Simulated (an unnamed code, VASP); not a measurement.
# Te2Mo in two plane-wave programs, part 3 of 3

Wanted: the spread between two codes on one cell, functional and k mesh. The cell is taken from a series of runs on this material, whose earlier steps may have relaxed, scaled, displaced or heated it; both programs get it as it stands.

VASP 6.6.1 and the unnamed code.

So far: The structure; VASP: zone-centre phonons, PBEsol, pair 1; the unnamed code: zone-centre phonons, PBEsol, pair 1; Side by side; the unnamed code: zone-centre phonons, PBEsol, pair 2; VASP: zone-centre phonons, PBEsol, pair 2.

## Step 8: unnamed code: zone-centre phonons, PBEsol, pair 3

Level of this step: the unnamed code beside VASP: Kohn-Sham DFT, plane waves, PBEsol (unnamed code).

Second derivatives magnify differences that forces hide, and they need a tight electronic threshold.

The cell is taken from a series of runs on this material, whose earlier steps may have relaxed, scaled, displaced or heated it; both programs get it as it stands.

input.yaml

```yaml
crystal:
  lattice:
    - [3.5607956091, 0.0, 0.0]
    - [-1.7803978045, 3.0232739756, 0.0]
    - [0.0, 0.0, 31.0]
  atoms:
    - { symbol: Mo, position: [0.3322467407, 0.6644934813, 0.3225806452] }
    - { symbol: Te, position: [0.667209963, 0.334419926, 0.3803202587] }
    - { symbol: Te, position: [0.667209963, 0.334419926, 0.2648410316] }
  periodic: [true, true, false]
kpoints:
  mp_grid: { grid: [9, 9, 1] }
hamiltonian:
  xc: pbesol
  pseudopotentials: { kind: paw, paw: { folder: soft_1 }, xc_functional: pbe }
scf:
  occupations: { method: fixed }
output:
  eigenvalues: true
phonons:
  method: dfpt
```

Launch:

```
dft run input.yaml --threads 4 --pin off --max-ram 16384MiB --backend cpu --events-out ev --progress --plain --runs-dir out
```

Numbers of over 12 decimals in the logs are rounded to 6 here.

Log:

```text
[...]
Crystal: 3 atoms, lattice volume = 333.723 Å³
Basis set: ecut = 420 eV, 6457 PW (Γ), exchange–correlation on 48×48×432 points (8 copies of the dense FFT grid, shifted against one another)
Bands: 28, of which v1, the nominal top of the filled ones, is band 23 counted from 1 (22 counted from 0)
Symmetry: 4 space group operations
[...]
k-point 24: bands = [... 19 lower, -7.7766, -7.2629, -6.1509, -5.3227, -3.5532, -3.3169, -2.7852, -1.3578, ... 1 higher]
  ° read free of the cell's end (the report's vacuum.weakly_bound_levels)
[...]
ASR residual: 7.187e-5 → 0.000e0 eV/Å²; symmetrization residual: 5.437e-5 eV/Å²
[...]
ASR residual per site (eV/Å²): 7.19e-5 6.29e-5 3.60e-5
  Γ frequencies (cm⁻¹): 0.00 0.00 0.00 117.50 117.88 173.07 235.65 237.94 293.79
[...]
[key lines of the parts left out:]
SCF converged after 12 iterations
Free energy (F): -18701.474059 eV
Fermi energy:    -4.966723 eV
```

Run time: 70 s. Hardware: 4 threads of Arm Neoverse V1, shared host; peak memory 1.2 GiB.

## Step 9: VASP: zone-centre phonons, PBEsol, pair 3

The same cell, functional and mesh now go to VASP, with its own data sets.

INCAR

```
SYSTEM = Te2Mo
PREC = Accurate
ENCUT = 500
EDIFF = 1E-08
NELM = 120
ISMEAR = 0
SIGMA = 0.01
LREAL = .FALSE.
ALGO = Normal
GGA = PS
NBANDS = 19
LASPH = .TRUE.
LORBIT = 11
LWAVE = .FALSE.
LCHARG = .FALSE.
ISIF = 2
LDIPOL = .TRUE.
IDIPOL = 3
DIPOL = 0.5 0.5 0.323
LVHAR = .TRUE.
IBRION = 8
GGA_COMPAT = .FALSE.
EFERMI = MIDGAP
NELMDL = -8
KPAR = 2
```

POSCAR

```
Te2Mo
1.0
    3.5607956091      0.0000000000      0.0000000000
   -1.7803978045      3.0232739756      0.0000000000
    0.0000000000      0.0000000000     31.0000000000
Mo Te
1 2
Direct
    0.3322467407      0.6644934813      0.3225806452
    0.6672099630      0.3344199260      0.3803202587
    0.6672099630      0.3344199260      0.2648410316
```

KPOINTS

```
Automatic mesh
0
Gamma
9 9 1
0 0 0
```

Potentials, in the order of the species: Mo_sv and Te (PBE family, release 64).

Launch:

```
mpirun -np 2 vasp_std
```

Log:

```text
[... set-up lines as in an earlier step ...]
 entering main loop
       N       E                     dE             d eps       ncg     rms          rms(c)
DAV:   1     0.130615014427E+03    0.13062E+03   -0.11796E+04  1350   0.956E+02
DAV:   2    -0.936649249017E+01   -0.13998E+03   -0.13754E+03  1343   0.190E+02
DAV:   3    -0.201520774016E+02   -0.10786E+02   -0.10708E+02  1352   0.469E+01
DAV:   4    -0.203705878179E+02   -0.21851E+00   -0.21774E+00  1378   0.696E+00
[...]
DAV:  29    -0.196030108287E+02   -0.12040E-07    0.30341E-09   667   0.352E-05    0.577E-05
DAV:  30    -0.196030108399E+02   -0.11226E-07    0.30393E-09   589   0.267E-05    0.100E-05
DAV:  31    -0.196030108417E+02   -0.17999E-08    0.30781E-09   589   0.122E-05
   1 F= -.19603011E+02 E0= -.19603011E+02  d E =0.000000E+00
 Linear response reoptimize wavefunctions to high precision
DAV:   1    -0.196030108427E+02   -0.97180E-09    0.30973E-09   635   0.821E-06
DAV:   2    -0.196030108426E+02    0.69122E-10    0.31090E-09   604   0.305E-06
[...]
RMM:  11    -0.370856489898E-01    0.21901E-07    0.50511E-09  1717   0.213E-05    0.572E-06
RMM:  12    -0.370856387140E-01    0.10276E-07    0.56442E-09  1716   0.141E-05    0.260E-06
RMM:  13    -0.370856375321E-01    0.11819E-08   -0.29682E-09  1572   0.936E-06    0.684E-07
 first order change of Fermi-energy   0.93856E-02
 force on displaced ion       2 direction 2 :  -0.000  -6.897  -0.201
 Linear response progress:
  Degree of freedom:   6/  6
       N       E                     dE             d eps       ncg     rms          rms(c)
RMM:   1    -0.116665596414E+00   -0.11667E+00   -0.21455E-02  2459   0.164E+00
RMM:   2    -0.851013955708E-01    0.31564E-01   -0.13338E-02  1634   0.550E-01    0.325E-01
RMM:   3    -0.802785625828E-01    0.48228E-02   -0.20792E-02  1608   0.431E-01    0.226E-01
RMM:   4    -0.786432867875E-01    0.16353E-02   -0.11741E-03  1470   0.158E-01    0.111E-01
[...]
RMM:  24    -0.790255090281E-01   -0.37386E-07   -0.52355E-09  1275   0.740E-06    0.704E-07
RMM:  25    -0.790255327554E-01   -0.23727E-07   -0.10501E-08  1322   0.734E-06    0.345E-07
RMM:  26    -0.790255378429E-01   -0.50876E-08   -0.89021E-09  1046   0.664E-06    0.225E-07
 first order change of Fermi-energy   0.12333E+01
 force on displaced ion       2 direction 3 :  -0.000  -0.198  -7.054
 Linear response finished
```

OUTCAR, selected parts (step 9):

```text
  Total       -1.0762318     -0.2258450      0.1014648     -0.0000000      0.0000000      0.0000000
  in kB       -5.1669014     -1.0842634      0.4871244     -0.0000000      0.0000000      0.0000000
  external PRESSURE =      -1.9213468 kB  Pullay stress =       0.0000000 kB

 POSITION                                       TOTAL-FORCE (eV/Angst)
 -----------------------------------------------------------------------------------
      0.00000      2.00895     10.00000        -0.000000     -0.000840      0.000000
      1.78040      1.01104     11.78993         0.000000      0.000420      0.030707
      1.78040      1.01104      8.21007         0.000000      0.000420     -0.030707
 -----------------------------------------------------------------------------------
    total drift:                               -0.000000     -0.000272      0.000018

[... 1 part as in an earlier step ...]

[... 1 further part left out ...]
```

## Step 10: Differences

What differs besides the data sets and the points named for the pairs above, as far as they apply: the data sets hold 46 valence electrons in the unnamed code (on its PAW soft_1 files) and 26 in VASP. Total energies have different zeros and are not compared.

The two programs side by side:

```csv
quantity,unnamed code,VASP,difference
frequency 1 of the sorted lists (cm⁻¹),0.0,-109.4,+109.4
```

That frequency is where the two lists differ most. Here are all the zone-centre modes by rising frequency (cm⁻¹; imaginary ones negative). Three are rigid translations and should lie at zero:

```csv
program,modes
unnamed code,"0.0, 0.0, 0.0, 117.5, 117.9, 173.1, 235.7, 237.9, 293.8"
VASP,"-109.4, -0.1, 0.0, 117.5, 118.0, 173.8, 235.9, 238.0, 386.2"
```

Not compared: the zone-centre modes one by one (VASP has an acoustic mode far from zero). Where the cell holds vacuum, a pressure given here is an average over it and none of the material.

## Step 11: Outcome

```
difference in frequency 1 of the sorted lists (zone-centre phonons, PBEsol, pair 1) : 110 cm⁻¹
difference in frequency 1 of the sorted lists (zone-centre phonons, PBEsol, pair 2) : 109 cm⁻¹
difference in frequency 1 of the sorted lists (zone-centre phonons, PBEsol, pair 3) : 109 cm⁻¹
```

The difference in frequency 1 of the sorted lists is 110 cm⁻¹ (zone-centre phonons, PBEsol, pair 1). The data sets hold unlike numbers of valence electrons (46 in the unnamed code and 26 in VASP), so part of the differences may come from the potentials. What causes the difference of the zone-centre phonons, PBEsol, pair 1 pair stays open here. What causes the difference of the zone-centre phonons, PBEsol, pair 2 pair stays open here. What causes the difference of the zone-centre phonons, PBEsol, pair 3 pair stays open here. How closely two codes agree says nothing of how well the functional describes the real material.

## Correction: the dipole correction in a response run

Step 2, named below, is in an earlier part.

The input of VASP's phonon run in step 2 combines linear response (IBRION = 8) with the dipole correction (LDIPOL). VASP doesn't warn of that, but in this version the combination can spoil the modes that move atoms along the normal. The modes show it: a free slab can be moved in any direction at no cost, so three of them must be zero, yet only two lie within 10 cm⁻¹ of zero.

The rerun leaves the dipole correction out. Changes to INCAR:

```diff
-LDIPOL = .TRUE.
-IDIPOL = 3
-DIPOL = 0.5 0.5 0.323
-LVHAR = .TRUE.
-KPAR = 2
+KPAR = 4
```

KPAR shares the k points among the ranks. The runs of the test:

| run | LDIPOL |
| --- | --- |
| first run | on |
| rerun | off |
| finite displacements | on |

The modes in cm⁻¹, with imaginary ones negative and each column sorted, so that a row need not be the same vibration throughout:

| no. | first run | rerun | finite displacements |
| --- | --- | --- | --- |
| 1 | -110.0 | -0.1 | 0.0 |
| 2 | -0.1 | 0.0 | 0.0 |
| 3 | 0.0 | 0.0 | 0.0 |
| 4 | 117.9 | 117.9 | 117.9 |
| 5 | 118.1 | 118.1 | 118.1 |
| 6 | 173.9 | 173.9 | 173.9 |
| 7 | 237.2 | 237.2 | 237.1 |
| 8 | 238.2 | 238.2 | 238.1 |
| 9 | 387.6 | 295.5 | 295.6 |

Finite displacements (IBRION = 6) are an independent check, and do work with the dipole correction. Row by row, the rerun and that check differ by at most 0.1 cm⁻¹. The first run was on 2 MPI ranks of Intel Xeon 6975P-C (Granite Rapids), shared host. The new runs used another build of VASP 6.6.1, on 4 MPI ranks of AMD EPYC (Zen 5) in a virtual machine, shared host.

Other runs of this study shared this setting, and were rerun too (modes are numbered from the lowest):

| run | quantity | first | rerun |
| --- | --- | --- | --- |
| PBEsol phonon run, first cell vector 3.526 Å | mode 1 (cm⁻¹) | -109.3 | -0.1 |
|  | mode 9 (cm⁻¹) | 386.2 | 294.7 |
| PBEsol phonon run, first cell vector 3.561 Å (step 9) | mode 1 (cm⁻¹) | -109.4 | -0.1 |
|  | mode 9 (cm⁻¹) | 386.2 | 294.7 |

Row by row, the first run and the rerun differ most at no. 1 (-110.0 against -0.1 cm⁻¹) and no. 9 (387.6 against 295.5 cm⁻¹). The new values replace the first ones. The other numbers above are still those of the first settings.

[Lines on the potential files, build, host, timing and source positions are cut from VASP's logs without a mark.]

[Logs are printed without paths, hosts, clocks, repeated set-up lines and the standing remarks that a program may print on its own settings, such as how far it seeks lower states.]

[Hosts, paths, dates, database ids (printed as entryN), source tags and the programs' standing remarks are cut or masked in the printed files.]

[VASP runs that did not converge can be left out without a line of their own.]
